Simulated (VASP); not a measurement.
# Mesh, vacuum, cutoff and functional for Mo(110), part 5 of 6

Wanted: the error that each setting leaves in the work function or ionisation potential of Mo(110).

VASP 6.6.1, plane waves and PAW; the level of theory is named at each step.

So far, highest filled level below the vacuum (eV): step 2 (the base run) 4.81; step 11 (a lower cutoff, ENCUT 210) 4.82; step 12 (a lower cutoff, ENCUT 280) 4.79; step 13 (another smearing width, SIGMA 0.02) 4.84; step 14 (another smearing width, SIGMA 0.4) 4.80.

## (15) Another level, functional LDA, disp none

This step: LDA; plane waves and PAW (Mo) (VASP 6.6.1).

Beside the numerical settings stands the choice of exchange and correlation.

Contents of INCAR:

```
SYSTEM = Mo
PREC = Normal
ENCUT = 350
EDIFF = 1E-06
NELM = 120
ISMEAR = 1
SIGMA = 0.1
LREAL = .FALSE.
ALGO = Normal
GGA = CA
NBANDS = 28
LORBIT = 11
LWAVE = .FALSE.
LCHARG = .FALSE.
KPAR = 4
IDIPOL = 3
LDIPOL = .TRUE.
DIPOL = 0.5 0.5 0.5
LVHAR = .TRUE.
LVACPOTAV = .TRUE.
```

Contents of POSCAR:

```
Mo
1.0
    2.2273863607     -1.5750000000      0.0000000000
    2.2273863607      1.5750000000      0.0000000000
    0.0000000000      0.0000000000     31.3643181644
Mo
7
Direct
    0.0000000000      0.0000000000      0.2869502838
    0.5000000000      0.5000000000      0.3579668559
    0.0000000000      0.0000000000      0.4289834279
    0.5000000000      0.5000000000      0.5000000000
    0.0000000000      0.0000000000      0.5710165721
    0.5000000000      0.5000000000      0.6420331441
    0.0000000000      0.0000000000      0.7130497162
```

Contents of KPOINTS:

```
Automatic mesh
0
Gamma
10 10 1
0 0 0
```

PAW data sets: Mo (PBE family, release 64).

Started as:

```sh
mpirun -np 4 vasp_std
```

The log of the run:

```text
[banner, memory and clock lines left out]
running    4 mpi-ranks, on    1 nodes
 distrk:  each k-point on    1 cores,    4 groups
 distr:  one band on    1 cores,    1 groups

 POSCAR found type information on POSCAR Mo
 POSCAR found :  1 types and       7 ions
 [... a notice as in an earlier step ...]

 LDA part: xc-table for (Slater(with rela. corr.)+CA(PZ))
 , standard interpolation
 POSCAR, INCAR and KPOINTS ok, starting setup
 FFT: planning ... GRIDC
 FFT: planning ... GRID_SOFT
 FFT: planning ... GRID
 WAVECAR not read
 entering main loop
       N       E                     dE             d eps       ncg     rms          rms(c)
DAV:   1     0.153572888800E+03    0.15357E+03   -0.13904E+04  1744   0.901E+02
DAV:   2    -0.690406164103E+02   -0.22261E+03   -0.21207E+03  2312   0.231E+02
DAV:   3    -0.879071356997E+02   -0.18867E+02   -0.18125E+02  2488   0.594E+01
DAV:   4    -0.890347515401E+02   -0.11276E+01   -0.10865E+01  2784   0.136E+01
DAV:   5    -0.890942652769E+02   -0.59514E-01   -0.57658E-01  2748   0.257E+00    0.381E+01
DAV:   6    -0.101712949197E+03   -0.12619E+02   -0.13420E+02  3144   0.420E+01    0.276E+01
DAV:   7    -0.162538769279E+03   -0.60826E+02   -0.13487E+03  3200   0.112E+02    0.489E+01
DAV:   8    -0.109996074421E+03    0.52543E+02   -0.22063E+02  2440   0.673E+01    0.261E+01
DAV:   9    -0.818883598978E+02    0.28108E+02   -0.18354E+02  3088   0.392E+01    0.969E+00
DAV:  10    -0.825153631088E+02   -0.62700E+00   -0.48752E+01  2736   0.226E+01    0.596E+00
DAV:  11    -0.828910958535E+02   -0.37573E+00   -0.51224E+00  2736   0.870E+00    0.579E+00
DAV:  12    -0.828617392116E+02    0.29357E-01   -0.43581E-01  2936   0.233E+00    0.561E+00
DAV:  13    -0.828474762641E+02    0.14263E-01   -0.71484E-02  2764   0.683E-01    0.548E+00
DAV:  14    -0.826534576433E+02    0.19402E+00   -0.30461E-01  2560   0.245E+00    0.422E+00
DAV:  15    -0.825318532822E+02    0.12160E+00   -0.17204E-01  2272   0.185E+00    0.309E+00
DAV:  16    -0.825128955903E+02    0.18958E-01   -0.54658E-02  2880   0.994E-01    0.247E+00
DAV:  17    -0.824602270718E+02    0.52669E-01   -0.72281E-02  2688   0.135E+00    0.160E+00
DAV:  18    -0.824007068439E+02    0.59520E-01   -0.27349E-01  2920   0.201E+00    0.529E-01
DAV:  19    -0.824020338569E+02   -0.13270E-02   -0.17077E-02  2304   0.716E-01    0.504E-01
DAV:  20    -0.823998028506E+02    0.22310E-02   -0.42597E-03  2540   0.238E-01    0.284E-01
DAV:  21    -0.823984029382E+02    0.13999E-02   -0.49142E-03  2816   0.309E-01    0.117E-01
DAV:  22    -0.823984437840E+02   -0.40846E-04   -0.86229E-04  2328   0.140E-01    0.716E-02
DAV:  23    -0.823986464293E+02   -0.20265E-03   -0.36903E-04  2712   0.734E-02    0.362E-02
DAV:  24    -0.823986940398E+02   -0.47611E-04   -0.84339E-05  2848   0.395E-02    0.189E-02
DAV:  25    -0.823987775228E+02   -0.83483E-04   -0.35776E-05  2460   0.259E-02    0.104E-02
DAV:  26    -0.823988270256E+02   -0.49503E-04   -0.29448E-05  2792   0.277E-02    0.967E-03
DAV:  27    -0.823988462414E+02   -0.19216E-04    0.47990E-06  2088   0.137E-02    0.752E-03
DAV:  28    -0.823988475392E+02   -0.12978E-05    0.90401E-06  1460   0.595E-03    0.644E-03
DAV:  29    -0.823988498211E+02   -0.22819E-05    0.94434E-06  1484   0.611E-03    0.340E-03
DAV:  30    -0.823988500597E+02   -0.23857E-06    0.99203E-06  1216   0.459E-03
 [... a notice as in an earlier step ...]

 [... a notice as in an earlier step ...]

   1 F= -.82398850E+02 E0= -.82396744E+02  d E =-.631860E-02
```

It took 62 s on 4 MPI ranks of AMD EPYC 7R43, shared host; peak memory 0.65 GiB; 4.1 min of CPU time.

From OUTCAR (step 15):

```text
   NELECT =      42.0000    total number of electrons

 E-fermi :   0.8263

 k-point     1 :       0.0000    0.0000    0.0000
  band No.  band energies     occupation
    ...
     18      -0.5782      2.00000
     19      -0.4020      2.00000
     20      -0.2311      2.00000
     21       0.1428      2.00000
     22       0.6610      2.04125
     23       1.0133     -0.02374
     24       1.5261     -0.00000
     25       1.8998     -0.00000
     26       1.9328     -0.00000
     27       2.1073     -0.00000
    ...

  Total      -12.7831487    -11.7715940     -9.4009300      0.0000000      0.0000000      0.0000000
  in kB      -93.0693029    -85.7045533    -68.4446394      0.0000000      0.0000000      0.0000000
  external PRESSURE =     -82.4061652 kB  Pullay stress =       0.0000000 kB

 POSITION                                       TOTAL-FORCE (eV/Angst)
 -----------------------------------------------------------------------------------
      0.00000      0.00000      9.00000        -0.000000      0.000000      1.139516
      2.22739      0.00000     11.22739         0.000000      0.000000     -0.648555
      0.00000      0.00000     13.45477         0.000000      0.000000     -0.059900
      2.22739      0.00000     15.68216         0.000000      0.000000      0.000000
      0.00000      0.00000     17.90955         0.000000      0.000000      0.059900
      2.22739      0.00000     20.13693        -0.000000      0.000000      0.648555
      0.00000      0.00000     22.36432         0.000000      0.000000     -1.139516
 -----------------------------------------------------------------------------------
    total drift:                                0.000000      0.000000      0.000000

  FREE ENERGIE OF THE ION-ELECTRON SYSTEM (eV)
  ---------------------------------------------------
  free  energy   TOTEN  =       -82.3988500597 eV

  energy  without entropy=      -82.3925314616  energy(sigma->0) =      -82.39674386

 vacuum level on the upper side and lower side of the slab         5.829         5.829

[... 9 parts as in an earlier step ...]

[... 9 further parts left out ...]
```

The PAW data sets were made with PBE, though LDA sets exist; this is a small mismatch.

Numbers from this step:

* electronic cycles: 30
* free energy (TOTEN): -82.3989 eV
* energy at zero smearing: -82.3967 eV
* Fermi energy: 0.8263 eV
* vacuum levels: 5.829, 5.829 eV
* work functions of the upper and lower face: 5.003, 5.003 eV
* highest filled level below the vacuum: 5.003 eV

Force by atom:

| atom | x (eV/Å) | y (eV/Å) | z (eV/Å) | size |
| --- | --- | --- | --- | --- |
| Mo1 | 0.00 | 0.00 | 1.14 | 1.14 |
| Mo2 | 0.00 | 0.00 | -0.65 | 0.65 |
| Mo3 | 0.00 | 0.00 | -0.06 | 0.06 |
| Mo4 | 0.00 | 0.00 | 0.00 | 0.00 |
| Mo5 | 0.00 | 0.00 | 0.06 | 0.06 |
| Mo6 | 0.00 | 0.00 | 0.65 | 0.65 |
| Mo7 | 0.00 | 0.00 | -1.14 | 1.14 |

Against the base run its depth below the vacuum changes by +0.19 eV.

The program warns that the highest band is occupied in this run, so too few bands may distort its numbers.

(Continued.)

[Lines on the potential files, build, host, timing and source positions are cut from VASP's logs without a mark.]

[Logs are printed without paths, hosts, clocks, repeated set-up lines and the standing remarks that a program may print on its own settings, such as how far it seeks lower states.]

[Hosts, paths, dates, database ids (printed as entryN), source tags and the programs' standing remarks are cut or masked in the printed files.]

[Runs that stopped without an error message from VASP are left out.]

[In band tables of VASP the shares of atoms and orbitals are scaled to a sum of 1 inside the atoms' spheres.]
